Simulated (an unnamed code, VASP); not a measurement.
**Mo2N in two plane-wave programs**

Aim: how closely do two programs agree when they are given the same cell, functional and k mesh? The cell is taken from a series of runs on this material, whose earlier steps may have relaxed, scaled, displaced or heated it; both programs get it as it stands.

Main program and level: unnamed code; plane waves, with VASP 6.6.1 beside it; PBE.

## (1) The starting structure

The cell holds 3 atoms: 1 N and 2 Mo. Cell: a = 2.801 Å, b = 2.843 Å, c = 28.600 Å, α = 90.0°, β = 90.0°, γ = 119.5°. Vacuum lies along c.

As a file:

```
N Mo
1.0
     2.80115    0.00000    0.00000
    -1.40057    2.47438    0.00000
     0.00000    0.00000   28.60000
N Mo
1 2
Direct
  0.00000 0.00000 0.34965
  0.32952 0.65904 0.39711
  0.67048 0.34096 0.30219
```

## (2) the unnamed code: zone-centre phonons, PBE

The unnamed code runs on its PAW soft_1 files.

Second derivatives magnify differences that forces hide, and they need a tight electronic threshold.

File input.yaml:

```yaml
crystal:
  lattice:
    - [2.8011454422, 0.0, 0.0]
    - [-1.4005727211, 2.4743803749, 0.0]
    - [0.0, 0.0, 28.6]
  atoms:
    - { symbol: "N", position: [0.0, 0.0, 0.3496503497] }
    - { symbol: Mo, position: [0.3295197317, 0.6590394634, 0.397114521] }
    - { symbol: Mo, position: [0.6704802683, 0.3409605366, 0.3021861783] }
  periodic: [true, true, false]
kpoints:
  mp_grid: { grid: [18, 18, 1] }
hamiltonian:
  xc: pbe
  pseudopotentials: { kind: paw, paw: { folder: soft_1 } }
scf:
  occupations: { method: methfessel_paxton, width: 0.2 }
output:
  eigenvalues: true
phonons:
  method: dfpt
```

Launch:

```sh
$ dft run input.yaml --threads 4 --pin off --max-ram 16384MiB --backend cpu --events-out ev --progress --plain --runs-dir out
```

Numbers of over 12 decimals in the logs are rounded to 6 here.

Log:

```text
Warning: crystal.symmetry: narrowed to the stabiliser of the run's FFT grids — unitary ops 4 → 2. A phonons.method: dfpt run fills in the rows of the dynamical matrix that it does not solve by its symmetry operations, which is exact only for operations that map its FFT grids onto themselves: filled in by any other, the frequencies could depend on the order in which like atoms are typed, or, by more than the grids' own error, on where the crystal sits among the grids' points. Excluded: 2 operations. The run can therefore solve more perturbations, solve them on more k-points, or both, and cost more. [rest of the remark cut]
Engine: dft, aarch64-unknown-linux-gnu
Pseudopotentials: kind: paw
Pseudopotential: N, paw, valence charge 5, recommended cutoff 420 eV (normal), soft_1/N.paw
Pseudopotential: Mo, paw, valence charge 14, recommended cutoff 420 eV (normal), soft_1/Mo.paw
Functional definition: PBE
  parameter kappa = 0.804
  parameter beta = 0.066725
  exchange = pbe_x(kappa = kappa, mu = beta*pi^2/3)
  correlation = pbe_c(beta = beta)
Crystal: 3 atoms, lattice volume = 198.229 Å³
Basis set: ecut = 420 eV, 3907 PW (Γ), exchange–correlation on 40×40×384 points (8 copies of the dense FFT grid, shifted against one another)
Bands: 21, of which v1, the nominal top of the filled ones, is band 17 counted from 1 (16 counted from 0)
Symmetry: 4 space group operations
k-points: 91 of 324 (irreducible under 2 space group operations, time reversal used)
Non-local potential: N, projectors of the file, l = 0: 2, l = 1: 2, l = 2: 1
Non-local potential: Mo, projectors of the file, l = 0: 3, l = 1: 2, l = 2: 2, l = 3: 1
PAW form: soft (Blöchl's): semilocal exchange-correlation on the pseudo side does not see the compensation charge
PAW one-centre angular grid: N, 110 points (default); XC on 64 Gauss nodes
PAW one-centre angular grid: Mo, 590 points (default); XC on 64 Gauss nodes
Initial density: superposition of atomic densities (neutral atoms: chi_scale 0, normalization atom)
Initial wavefunctions: pseudopotential atomic-orbital guess
Functional: x = pbe(κ = 0.804, μ = 0.219515), c = pbe(β = 0.066725)
SCF iter   1: F=—  HF=-10297.622873 eV  |F-HF|=—  |Δ(HF+E_count)|=         —  Δρ=7.65e-2  dr2=1.59e1  ethr=3.10e-3  ⟨swp⟩=12.5  Hψ=34222  notcnv=0
automatic band count: the SCF goes on with 25 bands, as 21 were too few: they end inside the smearing window of the response
preconditioner: auto → LDOS  [metal: Δε(μ)=0.005 eV  Ē_g=9.831 eV  σ=0.200 eV  W_gap=0.02  n_scr=18 (ndim 8)  ℏωp=10.9 eV  f_vac=0.734  D(μ)=2.17/eV (n_scr^D=12)  β→1.0]
SCF iter   2: F=—  HF=-10294.891125 eV  |F-HF|=—  |Δ(HF+E_count)|=    2.73e0  S|Δr|=    0.00e0  Δρ=5.16e-2  dr2=5.17e0  ethr=3.10e-3  ⟨swp⟩=5.2  Hψ=8020  notcnv=0  defer=168
SCF iter   3: F=—  HF=-10293.914061 eV  |F-HF|=—  |Δ(HF+E_count)|=   9.77e-1  S|Δr|=    0.00e0  Δρ=7.64e-3  dr2=1.55e-1  ethr=3.10e-3  ⟨swp⟩=3.6  Hψ=6242  notcnv=0  defer=154
SCF iter   4: F=—  HF=-10293.890324 eV  |F-HF|=—  |Δ(HF+E_count)|=   2.37e-2  S|Δr|=    0.00e0  Δρ=1.52e-3  dr2=3.39e-3  ethr=4.69e-4  ⟨swp⟩=3.6  Hψ=5542  notcnv=0  defer=158
SCF iter   5: F=—  HF=-10293.889656 eV  |F-HF|=—  |Δ(HF+E_count)|=   6.68e-4  S|Δr|=    0.00e0  Δρ=4.17e-4  dr2=2.94e-4  ethr=1.03e-5  ⟨swp⟩=4.5  Hψ=5470  notcnv=0  defer=158
SCF iter   6: F=—  HF=-10293.889771 eV  |F-HF|=—  |Δ(HF+E_count)|=   1.15e-4  S|Δr|=    0.00e0  Δρ=1.23e-4  dr2=3.30e-5  ethr=8.90e-7  ⟨swp⟩=3.4  Hψ=4399  notcnv=0  defer=158
SCF iter   7: F=—  HF=-10293.889779 eV  |F-HF|=—  |Δ(HF+E_count)|=   7.45e-6  S|Δr|=    0.00e0  Δρ=3.74e-5  dr2=8.37e-6  ethr=9.99e-8  ⟨swp⟩=3.4  Hψ=4574  notcnv=0  defer=158
SCF iter   8: F=—  HF=-10293.889778 eV  |F-HF|=—  |Δ(HF+E_count)|=   5.51e-7  S|Δr|=    0.00e0  Δρ=1.25e-5  dr2=4.19e-7  ethr=2.54e-8  ⟨swp⟩=3.5  Hψ=4135  notcnv=0  defer=158
SCF iter   9: F=—  HF=-10293.889926 eV  |F-HF|=—  |Δ(HF+E_count)|=   1.47e-4  S|Δr|=    0.00e0  Δρ=2.81e-6  dr2=3.51e-8  ethr=1.27e-9  ⟨swp⟩=3.8  Hψ=4920  notcnv=0  defer=158
SCF iter  10: F=—  HF=-10293.889926 eV  |F-HF|=—  |Δ(HF+E_count)|=   2.13e-8  S|Δr|=    0.00e0  Δρ=8.18e-7  dr2=2.09e-9  ethr=1.06e-10  ⟨swp⟩=3.5  Hψ=3666  notcnv=0  defer=158
SCF iter  11: F=—  HF=-10293.889926 eV  |F-HF|=—  |Δ(HF+E_count)|=   4.44e-9  S|Δr|=    0.00e0  Δρ=2.06e-7  dr2=7.28e-11  ethr=6.33e-12  ⟨swp⟩=4.1  Hψ=5085  notcnv=0  defer=158
SCF iter  12: F=-10293.889926 eV  HF=-10293.889926 eV  |F-HF|=6.55e-11  |Δ(HF+E_count)|=  8.02e-10  S|Δr|=    0.00e0  Δρ=4.88e-8  dr2=4.74e-12  ethr=1.00e-12  ⟨swp⟩=25.9  Hψ=21944  notcnv=0
SCF 1 converged in 12 iterations: F = -10293.889926 eV  dr2 = 4.74e-12
  greatest PAW one-centre occupation: 0.999 electrons in one spin orbital (limit 2), on the Mo atom at site 2 (counted from 0), in its partial waves of l = 0
DFPT response loops at Γ: preconditioner auto → none (partly filled bands, converged f_vac=0.743); β = 0.50; Broyden in place of MSR1
SCF converged after 12 iterations
Stability not checked: this state was not tested for a lower state beside it, because cold or Methfessel-Paxton smearing, or corrected tetrahedra, fill the levels in a way that the test cannot read (fill_not_monotonic; see scf.lower_state_search)
Free energy (F): -10293.889926 eV
Harris-Foulkes:  -10293.889926 eV  (|F-HF|=6.55e-11)
Internal energy: -10293.887475 eV  (E = F + TS)
E sigma→0 (E₀):  -10293.889313 eV
Entropy (-TS):   -0.002450 eV (-0.817 meV/atom)
Fermi energy:    -5.003616 eV
--- Per-component energies (eV) ---
  E_band       = -927.685421
  E_kinetic    = 970.407303
  E_local      = -81607.705314  (includes V_loc(G=0)·N_el)
  E_nonlocal   = 333.055466
  E_hartree    = 40113.393058
  E_xc         = -409.043449
  E_vxc        = -510.991841  (∫ρ·V_xc dr)
  E_paw        = -6551.587539  (= ΣΔE_a)
  E_vpaw       = -339.238347  (= ΣTr[D̂ρ^β])
  E_aug_tail   = 0.000992  (compensation charges beyond the density's cutoff)
  E_ewald      = 36857.592008
  E_smearing   = -0.002450  (= −TS)
  E_closure    = 0.000000  (closes the sum)
  Σ components = -10293.889926   (vs F -10293.889926, Δ=0.00e0)
--- Band table (eV; the first three rows and the last of 91) ---
  k-point 0: bands = [... 13 lower, -6.4592, -6.0871, -6.0772, -5.8929, -5.2430, -4.7389, -4.4103, -4.3616, ... 4 higher]
  k-point 1: bands = [... 13 lower, -6.6704, -6.0259, -5.9846, -5.9633, -5.3326, -4.8814, -4.5893, -4.0840, ... 4 higher]
  k-point 2: bands = [... 13 lower, -7.0863, -6.2789, -5.9366, -5.7118, -5.2568, -4.9185, -4.7180, -3.8624, ... 4 higher]
  k-point 90: bands = [... 13 lower, -6.9494, -6.5680, -6.1301, -4.8612, -3.7770, -3.4096, -2.3879, -2.1129, ... 4 higher]
  ° read free of the cell's end (the report's vacuum.weakly_bound_levels)
--- Phonons (Γ-DFPT): 9 representative perturbations + reference, on 91 of 324 k-points (Σ response iterations 48) ---
  ASR residual: 2.026e-5 → 0.000e0 eV/Å²; symmetrization residual: 1.331e-5 eV/Å²
  The last average, over the group as it would stand without the narrowing to the FFT grids, took up to 1.317e-6 eV/Å² of the zone centre's force constants
  ASR residual per site (eV/Å²): 1.55e-5 2.03e-5 1.94e-5
  Γ frequencies (cm⁻¹): 0.00 0.00 0.00 113.30 127.54 181.78 184.76 250.56 607.05
  non-analytic LO–TO correction: not included (Born effective charges unavailable; polar crystals: no LO–TO splitting at Γ)
```

Wall time 2.2 min (4 threads of Arm Neoverse V1, shared host); peak memory 1.3 GiB.

(Continued in part 2 of 2.)

[Lines on the potential files, build, host, timing and source positions are cut from VASP's logs without a mark.]

[Logs are printed without paths, hosts, clocks, repeated set-up lines and the standing remarks that a program may print on its own settings, such as how far it seeks lower states.]

[Hosts, paths, dates, database ids (printed as entryN), source tags and the programs' standing remarks are cut or masked in the printed files.]

[VASP runs that did not converge can be left out without a line of their own.]
